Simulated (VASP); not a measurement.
# BeS (Fm-3m) in VASP: further runs

The runs below take BeS through dielectric tensor, with PBE, r2SCAN.

Everything below comes from runs of VASP 6.6.1. Logs are shortened: lines on timing, memory, paths and dates and some standing lists are left out, and cuts for length are marked.

## 1. The cell of the first run

It takes space group Fm-3m (No. 225, cubic). Conventional cell: a = 4.635 Å, b = 4.635 Å, c = 4.635 Å, α = 90.00°, β = 90.00°, γ = 90.00°. Within 3.1 Å of Be (site symmetry m-3m) lie 6 S at 2.32 Å. S (site symmetry m-3m) has 6 Be at 2.32 Å within 3.1 Å.

## 2. Dielectric tensor, PBE

File INCAR:

```
  PREC = Accurate
  ENCUT = 520
  EDIFF = 1E-8
  ISMEAR = 0
  SIGMA = 0.01
  LREAL = False
  LASPH = True
  NELM = 60
  ALGO = Normal
  ISIF = 2
  LWAVE = False
  LCHARG = False
  GGA = PE
  LEPSILON = True
```

File KPOINTS:

```
regular mesh
0
Gamma
  8 8 8
```

File POSCAR:

```
BeS
1.0
    0.0000000000      2.3172971938      2.3172971938
    2.3172971938      0.0000000000      2.3172971938
    2.3172971938      2.3172971938      0.0000000000
Be S
1 1
Direct
    0.0000000000      0.0000000000      0.0000000000
    0.5000000000      0.5000000000      0.5000000000
```

Potentials or basis: VASP PAW PBE potentials, release 64 (Be, S).

On the command line:

```bash
$ cat potpaw_PBE.64/Be/POTCAR potpaw_PBE.64/S/POTCAR > POTCAR
$ mpirun -np 1 vasp_std > vasp.out
```

OUTCAR:

```text
PREC = Accurate
   ENCUT = 520
   EDIFF = 1E-8
   ISMEAR = 0
   LREAL = False
   LASPH = True
   NELM = 60
   ISIF = 2
   GGA = PE
   LEPSILON = True

 ion  position               nearest neighbor table
   1  0.000  0.000  0.000-   2 2.32   2 2.32   2 2.32   2 2.32   2 2.32   2 2.32
   2  0.500  0.500  0.500-   1 2.32   1 2.32   1 2.32   1 2.32   1 2.32   1 2.32

  LATTYP: Found a face centered cubic cell.
 ALAT       =     4.6345943876

  Lattice vectors:

 A1 = (   0.0000000000,   2.3172971938,   2.3172971938)
 A2 = (   2.3172971938,   0.0000000000,   2.3172971938)
 A3 = (   2.3172971938,   2.3172971938,   0.0000000000)

Analysis of symmetry for initial positions (statically):
=====================================================================
 Subroutine PRICEL returns:
 Original cell was already a primitive cell.

 Routine SETGRP: Setting up the symmetry group for a
 face centered cubic supercell.

 Subroutine GETGRP returns: Found 48 space group operations
 (whereof 48 operations were pure point group operations)
 out of a pool of 48 trial point group operations.

The static configuration has the point symmetry O_h .

Analysis of symmetry for dynamics (positions and initial velocities):
=====================================================================
 Subroutine PRICEL returns:
 Original cell was already a primitive cell.

 Routine SETGRP: Setting up the symmetry group for a
 face centered cubic supercell.

 Subroutine GETGRP returns: Found 48 space group operations
 (whereof 48 operations were pure point group operations)
 out of a pool of 48 trial point group operations.

The dynamic configuration has the point symmetry O_h .

 Subroutine INISYM returns: Found 48 space group operations
 (whereof 48 operations are pure point group operations),
 and found     1 'primitive' translations

----------------------------------------------------------------------------------------

                                     Primitive cell

  volume of cell :      24.8872

  direct lattice vectors                    reciprocal lattice vectors
     0.000000000  2.317297194  2.317297194    -0.215768612  0.215768612  0.215768612
[... 416 lines left out ...]
     2.317297194  2.317297194  0.000000000     0.215768612  0.215768612 -0.215768612

 POSITION                                       TOTAL-FORCE (eV/Angst)
 -----------------------------------------------------------------------------------
      0.00000      0.00000      0.00000        -0.000000     -0.000000      0.000000
      2.31730      2.31730      2.31730         0.000000      0.000000      0.000000
 -----------------------------------------------------------------------------------
    total drift:                               -0.000000     -0.000000      0.000000

  FREE ENERGIE OF THE ION-ELECTRON SYSTEM (eV)
  ---------------------------------------------------
  free  energy   TOTEN  =        -8.8926545891 eV

  energy  without entropy=       -8.8926545891  energy(sigma->0) =       -8.89265459

 HEAD OF MICROSCOPIC STATIC DIELECTRIC TENSOR (INDEPENDENT PARTICLE, excluding Hartree and local field effects)
 ------------------------------------------------------
          10.185210    -0.000000     0.000000
          -0.000000    10.185210     0.000000
          -0.000000    -0.000000    10.185210
 ------------------------------------------------------

 Free energy of the ion-electron system (eV)
  ---------------------------------------------------
  ---------------------------------------------------
  free energy    TOTEN  =        -0.61963042 eV

  energy without entropy =       -0.61963042

------------------------ aborting loop because EDIFF is reached ----------------------------------------

--------------------------------------- Ionic step        2  -------------------------------------------

------------------------ aborting loop because EDIFF is reached ----------------------------------------

--------------------------------------- Ionic step        3  -------------------------------------------

 Free energy of the ion-electron system (eV)
  ---------------------------------------------------
  ---------------------------------------------------
  free energy    TOTEN  =        -0.61963039 eV

  energy without entropy =       -0.61963039

------------------------ aborting loop because EDIFF is reached ----------------------------------------

 PIEZOELECTRIC TENSOR FIELD DIRECTION 3  (e Angst)
 -----------------------------------------------------------------------------
     0.00115  0.00000  0.00000           (  0.00001  0.00000  0.00000)
     0.00000  0.00115 -0.00000           (  0.00000  0.00001  0.00000)
     0.00000 -0.00000 -0.00402           (  0.00000  0.00000 -0.00001)

 PIEZOELECTRIC TENSOR FIELD DIRECTION 3  (C/m^2)
 -----------------------------------------------------------------------------
     0.00074  0.00000  0.00000
     0.00000  0.00074 -0.00000
     0.00000 -0.00000 -0.00259

 MACROSCOPIC STATIC DIELECTRIC TENSOR (including local field effects in DFT)
 ------------------------------------------------------
           9.356481    -0.000000     0.000000
           0.000000     9.356481     0.000000
           0.000000    -0.000000     9.356481
 ------------------------------------------------------

 PIEZOELECTRIC TENSOR (including local field effects)  for field in x, y, z        (e  Angst)
          XX          YY          ZZ          XY          YZ          ZX
  --------------------------------------------------------------------------------
  x     0.00000     0.00000     0.00000     0.00000     0.00000     0.00000
  y     0.00000     0.00000     0.00000     0.00000     0.00000     0.00000
  z     0.00000     0.00000     0.00000     0.00000     0.00000     0.00000

 PIEZOELECTRIC TENSOR (including local field effects)  for field in x, y, z        (C/m^2)
          XX          YY          ZZ          XY          YZ          ZX
  --------------------------------------------------------------------------------
  x     0.00000     0.00000     0.00000     0.00000     0.00000     0.00000
  y     0.00000     0.00000     0.00000     0.00000     0.00000     0.00000
  z     0.00000     0.00000     0.00000     0.00000     0.00000     0.00000

 BORN EFFECTIVE CHARGES (including local field effects) (in |e|, cummulative output)
 ---------------------------------------------------------------------------------
 ion    1
    1     2.93933     0.00000    -0.00000
    2     0.00000     2.93933    -0.00000
    3     0.00000    -0.00000     2.93933
 ion    2
    1    -2.93933    -0.00000     0.00000
    2    -0.00000    -2.93933     0.00000
    3     0.00000     0.00000    -2.93933
```

OSZICAR:

```text
N       E                     dE             d eps       ncg     rms          rms(c)
DAV:   1     0.215289936565E+02    0.21529E+02   -0.41696E+03   464   0.872E+02
[... 13 lines left out ...]
RMM:   7    -0.619550476111E+00   -0.52361E-03   -0.15156E-05  1600   0.274E-02    0.356E-03
RMM:   8    -0.619615286786E+00   -0.64811E-04   -0.77804E-07  1601   0.624E-03    0.273E-03
RMM:   9    -0.619624041762E+00   -0.87550E-05   -0.19650E-08  1645   0.196E-03    0.315E-04
RMM:  10    -0.619630606822E+00   -0.65651E-05    0.15292E-07  1629   0.566E-04    0.165E-04
RMM:  11    -0.619630420655E+00    0.18617E-06    0.21503E-07  1585   0.178E-04    0.107E-05
RMM:  12    -0.619630487115E+00   -0.66459E-07    0.66405E-08   740   0.373E-05    0.118E-05
RMM:  13    -0.619630392856E+00    0.94259E-07    0.33105E-08   504   0.396E-05    0.583E-06
```

Run time: 42 s. Hardware: 1 thread of AMD EPYC 9R45 (Zen 5), shared host; peak memory 0.13 GiB.

Results:

* Band gap on the k mesh: 1.00 eV (least direct gap 4.15 eV)
* Electronic dielectric tensor (diagonal): 9.36
* Born charges (mean of the diagonal): Be +2.94; S -2.94 e

Electronic dielectric tensor:
```
9.36 0.00 0.00
0.00 9.36 0.00
0.00 0.00 9.36
```

Born effective charge tensors (e):
atom 1, Be
```
2.94 0.00 0.00
0.00 2.94 0.00
0.00 0.00 2.94
```
atom 2, S
```
-2.94  0.00  0.00
 0.00 -2.94  0.00
 0.00  0.00 -2.94
```

## 3. Dielectric tensor, r2SCAN

File INCAR:

```
SYSTEM = BeS
  PREC = Accurate
  ENCUT = 520
  EDIFF = 1E-8
  ISMEAR = 0
  SIGMA = 0.01
  LREAL = .False.
  LASPH = .True.
  NELM = 100
  ALGO = Normal
  ISIF = 2
  LWAVE = .False.
  LCHARG = .False.
  METAGGA = R2SCAN
  LMIXTAU = .True.
  LCALCEPS = .True.
```

File KPOINTS:

```
regular mesh
0
Gamma
  8 8 8
  0 0 0
```

POSCAR is that of step 2.

Potentials or basis: VASP PAW PBE potentials, release 64 (Be, S).

On the command line:

```bash
$ cat potpaw_PBE.64/Be/POTCAR potpaw_PBE.64/S/POTCAR > POTCAR
$ mpirun -np 1 vasp_std > vasp.out
```

OUTCAR:

```text
SYSTEM = BeS
   PREC = Accurate
   ENCUT = 520
   EDIFF = 1E-8
   ISMEAR = 0
   LREAL = .False.
   LASPH = .True.
   NELM = 100
   ISIF = 2
   METAGGA = R2SCAN

 ion  position               nearest neighbor table
   1  0.000  0.000  0.000-   2 2.32   2 2.32   2 2.32   2 2.32   2 2.32   2 2.32
   2  0.500  0.500  0.500-   1 2.32   1 2.32   1 2.32   1 2.32   1 2.32   1 2.32

  LATTYP: Found a face centered cubic cell.
 ALAT       =     4.6345943876

  Lattice vectors:

 A1 = (   0.0000000000,   2.3172971938,   2.3172971938)
 A2 = (   2.3172971938,   0.0000000000,   2.3172971938)
 A3 = (   2.3172971938,   2.3172971938,   0.0000000000)

Analysis of symmetry for initial positions (statically):
=====================================================================
 Subroutine PRICEL returns:
 Original cell was already a primitive cell.

 Routine SETGRP: Setting up the symmetry group for a
 face centered cubic supercell.

[... 462 lines left out ...]
  z     0.00000     0.00000     0.00000     0.00000     0.00000     0.00000

 PIEZOELECTRIC TENSOR (including local field effects) (C/m^2)
          XX          YY          ZZ          XY          YZ          ZX
  --------------------------------------------------------------------------------
  x     0.00000     0.00000     0.00000     0.00000     0.00000     0.00000
  y     0.00000     0.00000     0.00000     0.00000     0.00000     0.00000
  z     0.00000     0.00000     0.00000     0.00000     0.00000     0.00000

 BORN EFFECTIVE CHARGES (including local field effects) (in |e|, cummulative output)
 ---------------------------------------------------------------------------------
 ion    1
    1     2.90310     0.00000    -0.00000
    2     0.00000     2.90310     0.00000
    3    -0.00000     0.00000     2.90310
 ion    2
    1    -2.90310    -0.00000     0.00000
    2    -0.00000    -2.90310    -0.00000
    3     0.00000    -0.00000    -2.90310

  FORCE on cell =-STRESS in cart. coord.  units (eV):
  Direction    XX          YY          ZZ          XY          YZ          ZX
  --------------------------------------------------------------------------------------
  -------------------------------------------------------------------------------------
  Total       -0.0197212     -0.0197212     -0.0197212     -0.0000000      0.0000000      0.0000000
  in kB       -1.2696037     -1.2696037     -1.2696037     -0.0000000      0.0000000      0.0000000
  external PRESSURE =      -1.2696037 kB  Pullay stress =       0.0000000 kB

 VOLUME and BASIS-vectors are now :
 -----------------------------------------------------------------------------
  energy-cutoff  :      520.00
  volume of cell :       24.89
      direct lattice vectors                 reciprocal lattice vectors
     0.000000000  2.317297194  2.317297194    -0.215768612  0.215768612  0.215768612
     2.317297194  0.000000000  2.317297194     0.215768612 -0.215768612  0.215768612
     2.317297194  2.317297194  0.000000000     0.215768612  0.215768612 -0.215768612

 POSITION                                       TOTAL-FORCE (eV/Angst)
 -----------------------------------------------------------------------------------
      0.00000      0.00000      0.00000        -0.000000      0.000000     -0.000000
      2.31730      2.31730      2.31730         0.000000     -0.000000      0.000000
 -----------------------------------------------------------------------------------
    total drift:                               -0.000000     -0.000000      0.000000

  FREE ENERGIE OF THE ION-ELECTRON SYSTEM (eV)
  ---------------------------------------------------
  free  energy   TOTEN  =       -13.5508184421 eV

  energy  without entropy=      -13.5508184421  energy(sigma->0) =      -13.55081844
```

OSZICAR:

```text
N       E                     dE             d eps       ncg     rms          rms(c)
DAV:   1     0.165731990839E+02    0.16573E+02   -0.43121E+03   464   0.897E+02
DAV:   2    -0.144083215723E+02   -0.30982E+02   -0.30641E+02   672   0.132E+02
[... 13 lines left out ...]
DMP:   9    -0.135508183338E+02   -0.55226E-07   -0.65514E-07  1200   0.170E-06  -0.122E-07
DMP:  10    -0.135508183724E+02   -0.38639E-07   -0.46923E-07  1200   0.102E-06   0.299E-07
DMP:  11    -0.135508184031E+02   -0.30634E-07   -0.29157E-07  1200   0.539E-07   0.366E-07
DMP:  12    -0.135508184227E+02   -0.19648E-07   -0.17161E-07  1200   0.294E-07   0.261E-07
DMP:  13    -0.135508184347E+02   -0.12049E-07   -0.10206E-07  1200   0.164E-07   0.176E-07
DMP:  14    -0.135508184421E+02   -0.73959E-08   -0.58086E-08  1200   0.860E-08   0.114E-07
   1 F= -.13550818E+02 E0= -.13550818E+02  d E =-.565799E-15
```

stdout:

```text
POSCAR found type information on POSCAR BeS
 POSCAR found :  2 types and       2 ions
 scaLAPACK will be used
 -----------------------------------------------------------------------------
[... 111 lines left out ...]
 p_tot=( -0.139E+02 -0.139E+02 -0.139E+02 )
dp_tot=(  0.257E-05  0.973E-02  0.256E-05 )  diag[e(oo)]=(    ---    8.07422    ---   )
 p_tot=( -0.139E+02 -0.139E+02 -0.139E+02 )
dp_tot=(  0.256E-05  0.970E-02  0.256E-05 )  diag[e(oo)]=(    ---    8.05065    ---   )
 final diagonalization full
 p_tot=( -0.139E+02 -0.139E+02 -0.139E+02 )
dp_tot=(  0.255E-05  0.967E-02  0.255E-05 )  diag[e(oo)]=(    ---    8.02785    ---   )
 -----------------------------------------------------------------
```

Run time: 16 min. Hardware: 1 thread of AMD EPYC 9R45 (Zen 5), shared host; peak memory 0.24 GiB.

Results:

- Band gap on the k mesh: 1.35 eV (least direct gap 4.60 eV)
- Electronic dielectric tensor (diagonal): 8.03
- Born charges (mean of the diagonal): Be +2.90; S -2.90 e

Levels at points of the mesh, in eV from the valence-band top:
```csv
k point,band 2,band 3,band 4,band 5,band 6,band 7
"(0.00, 0.00, 0.00)",-0.26,-0.26,-0.26,6.21,9.39,9.39
"(0.50, 0.00, 0.00)",-7.43,-0.53,-0.53,4.49,4.49,4.85
"(0.50, 0.50, 0.00)",-6.94,-3.25,-3.25,1.35,4.86,12.98
```

Electronic dielectric tensor:
```
8.03 0.00 0.00
0.00 8.03 0.00
0.00 0.00 8.03
```

Born effective charge tensors (e):
atom 1, Be
```
2.90 0.00 0.00
0.00 2.90 0.00
0.00 0.00 2.90
```
atom 2, S
```
-2.90  0.00  0.00
 0.00 -2.90  0.00
 0.00  0.00 -2.90
```

Dipole moments of the cell (e·Å, modulo the quantum; the electronic one includes what the last applied field induces): ionic -13.904, -13.904, -13.904; electronic 0.000, 0.000, 0.010

Caveat: the PAW data sets were made with another functional, which shifts forces and pressure a little.

Checking the settings:

There is a warning in the output of one of the VASP runs behind these results (BeS, r2SCAN, 8×8×8 mesh):

```
One or more components of EFIELD_PEAD are too large for comfort. In
all probability, you are too near to the onset of Zener tunneling.
Possible SOLUTIONS:
) Choose a smaller electric field.
) Use a less dense grid of k-points.
```

The finite field is too strong for this gap and k mesh. Near the onset of Zener tunnelling the polarised state is no longer stable, and the response needn't be linear. A weaker field also needs a tight EDIFF, as the signal shrinks with it.

The run was repeated with this line in the INCAR, all else as before:

```
EFIELD_PEAD = 0.002 0.002 0.002
```

The warning no longer appears.

|  | first run | second run |
| --- | --- | --- |
| electronic dielectric constant, mean of the diagonal | 8.03 | 8.08 |
| largest Born charge in size, mean of the diagonal (e) | 2.90 | 2.95 |

With the change the largest Born charge rises by 0.05 e. The weaker field's signal is nearer the noise of the electronic convergence, so the difference is a guide to the uncertainty rather than a correction.

Both runs used VASP 6.6.1, the later one in a build with local bug fixes that don't change this comparison. The second took 255 s on one core of an Intel Xeon 6975P-C, on a shared host.
